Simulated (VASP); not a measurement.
Write the native input for VASP 6.6.1 that does the following.

- Task: work function
- Functional: PBE
- Potentials or basis: VASP PAW PBE potentials, release 64 (Mg, Se)
- Cutoff: 520 eV
- k mesh: 7 × 7 × 1
- Occupations: gaussian, width 0.03 eV
- Spin: no spin polarisation
- Dipole correction: yes
- Further INCAR settings: ALGO = Normal; EDIFF = 1e-06

The structure of MgSe lies in POSCAR:

```
MgSe                                    
1.0
    3.8921703300      0.0000000000      0.0000000000
    0.0000000000      3.8921703300      0.0000000000
    0.0000000000      0.0000000000     13.2565400000
  Mg              Se            
     4     4
Direct
     0.0000000000000000    1.0000000000000000    0.2011547073252952
     0.5000000000000000    0.5000000000000000    0.3862816677970425
     0.0000000000000000    0.0000000000000000    0.6137183322029575
     0.5000000000000000    0.5000000000000000    0.7988452926747048
     0.5000000000000000    0.5000000000000000    0.1793289795987751
     0.0000000000000000    0.0000000000000000    0.4000617515368582
     0.5000000000000000    0.5000000000000000    0.5999382484631418
     0.0000000000000000    0.0000000000000000    0.8206710204012247
```

The cell was built by a generator and needn't be a form met in nature.

The input as run:

INCAR

```
PREC     = Accurate       # precision mode
ENCUT    = 520            # plane-wave cutoff, eV
EDIFF    = 1E-6           # SCF threshold, eV
ISMEAR   = 0              # smearing method
SIGMA    = 0.03           # smearing width, eV
LREAL    = F              # projectors in reciprocal space
LASPH    = T              # aspherical terms in the spheres
NELM     = 60             # most SCF steps
ALGO     = Normal         # electronic algorithm
ISIF     = 2              # what is computed and relaxed
LWAVE    = F              # write WAVECAR
LCHARG   = T              # write CHGCAR
LDIPOL   = T            
IDIPOL   = 3            
DIPOL    = 0.5 0.5 0.500
GGA      = PE             # functional
LVHAR    = T            
LVACPOTAV= T            
KPAR     = 2
```

KPOINTS

```
regular mesh
0
Gamma
  7 7 1
```

Potentials or basis: VASP PAW PBE potentials, release 64 (Mg, Se).

Run with:

```console
$ cat potpaw_PBE.64/Mg/POTCAR potpaw_PBE.64/Se/POTCAR > POTCAR
$ mpirun -np 2 vasp_std > vasp.out
```

Results of the run:

```
Largest force          : 0.004 eV/Å
Band gap on the k mesh : 2.09 eV, indirect (least direct gap 2.10 eV)
```

It took 60 s on 2 MPI ranks on Intel(R) Xeon(R) Platinum 8259CL CPU @ 2.50GHz (Skylake/Cascade Lake) (shared host), peak memory 0.28 GiB a rank.

Follow-up:

There is a warning in the output of the VASP run above:

```
The minimum charge density times volume of the cell along the axis
of the dipole correction is larger 1E-1, which could mean that your
workfunction is not accurate as there is no field free region in
your cell. Please consider either increasing the size of your cell
along the dipole correction (vacuum dimension) or perhaps
increasing the precision of your calculation.
```

The vacuum is too thin. The density hasn't died away where the dipole correction puts its step in the potential, so the correction isn't reliable.

The run was repeated with 8 Å more vacuum around the slab, and nothing else changed.

The warning no longer appears.

|  | first run | second run |
| --- | --- | --- |
| gap on the k mesh (eV) | 2.09 | 2.18 |
| energy per atom, σ → 0 (eV) | -3.6760 | -3.6731 |

With the change the gap rises by 0.09 eV and the energy per atom rises by 0.0029 eV. As far as this setting goes, the second run's values are the better ones. The other settings are as before, and weren't tested. A separate warning, that VASP found no points to average the vacuum level over, does appear in the second run's output, so the level should be checked against the potential.

Both runs used VASP 6.6.1, the later one in a build with local bug fixes that don't change this comparison. The second took 68 s on one core of an Intel Xeon 6975P-C, on a shared host.
